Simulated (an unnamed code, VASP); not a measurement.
# One calculation of SbW2, two programs

```
Sb W
1.0
     0.00000    3.13301    3.13301
     3.13301    0.00000    3.13301
     3.13301    3.13301    0.00000
Sb W
1 2
Cartesian
  3.1330 3.1330 3.1330
  1.5665 1.5665 1.5665
  4.6995 4.6995 4.6995
```

Alike in both runs: task relaxation of cell and atoms; functional BLYP; k mesh 7 × 7 × 7; occupations fermi-dirac, width 0.05 eV; no spin polarisation.

|  | VASP | unnamed code |
| --- | --- | --- |
| version | VASP 6.6.1 | unnamed code |
| potentials or method | VASP PAW PBE potentials, release 64 (Sb, W_sv) | unnamed-code PAW |
| plane-wave cutoff (eV) | 600 | 420 |
| valence electrons in the cell | 33 | 43 |

VASP gave:

- gap on the k mesh at the Fermi level, each at its own relaxed structure (eV): none
- relaxed volume (Å³/atom): 21.55
- relaxed cell length with the largest relative difference (Å): 4.505

Problem. What did the unnamed code give for the same quantities?

Solution. gap on the k mesh at the Fermi level, each at its own relaxed structure (eV): none; relaxed volume (Å³/atom): 21.43; relaxed cell length with the largest relative difference (Å): 4.496.

VASP's potentials were made for PBE, not for BLYP. A gap of «none» marks a metal or a gap that the smearing closes. VASP's potentials hold 33 valence electrons a cell and the unnamed code's 43, so a difference there can come from the potentials and not from the codes.

Spin-orbit coupling is off throughout. Noted on VASP's run: too few bands were computed for a metal, which may touch its energy and stress. Noted on the unnamed code's run: the plane-wave basis is chosen anew once the cell has moved, so the energies of steps on either side of that aren't comparable.

How long it took:

- unnamed code: 6.1 s of wall time on 2 threads of an Arm Neoverse V2, started by `dft run input.yaml --threads 2 --pin off --max-ram 5632MiB --backend cpu --events-out ev --progress --plain --runs-dir out`.

Each run was timed once on a shared host, so it is rough. The unnamed code's time covers its whole relaxation, of 6 steps. The unnamed code was a development build.

A closer look at the VASP input:

The output of the VASP run above holds a warning:

```
Your highest band is occupied at some k-points! Unless you are
performing a calculation for an insulator or semiconductor, without
unoccupied bands, you have included TOO FEW BANDS!! Please increase
the parameter NBANDS in file INCAR to ensure that the highest band
is unoccupied at all k-points. It is always recommended to include
a few unoccupied bands to accelerate the convergence of
molecular-dynamics runs (even for insulators or semiconductors),
since the presence of unoccupied bands improves wavefunction
prediction and helps to suppress 'band-crossings'.
```

With 20 bands the highest one wasn't always empty. A run without an empty band can't tell whether further states should be occupied, and if they should, its results are off.

So the calculation was run again with this line in the INCAR, all else as before:

```
NBANDS = 28
```

The warning no longer appears.

|  | first run | second run |
| --- | --- | --- |
| relaxed volume per atom (Å³) | 21.55 | 21.55 |
| relaxed length of the first cell vector (Å) | 4.505 | 4.505 |

Here the values hardly move, which could only be known by checking.

Both runs used VASP 6.6.1, the later one in a build with local bug fixes that don't change this comparison.
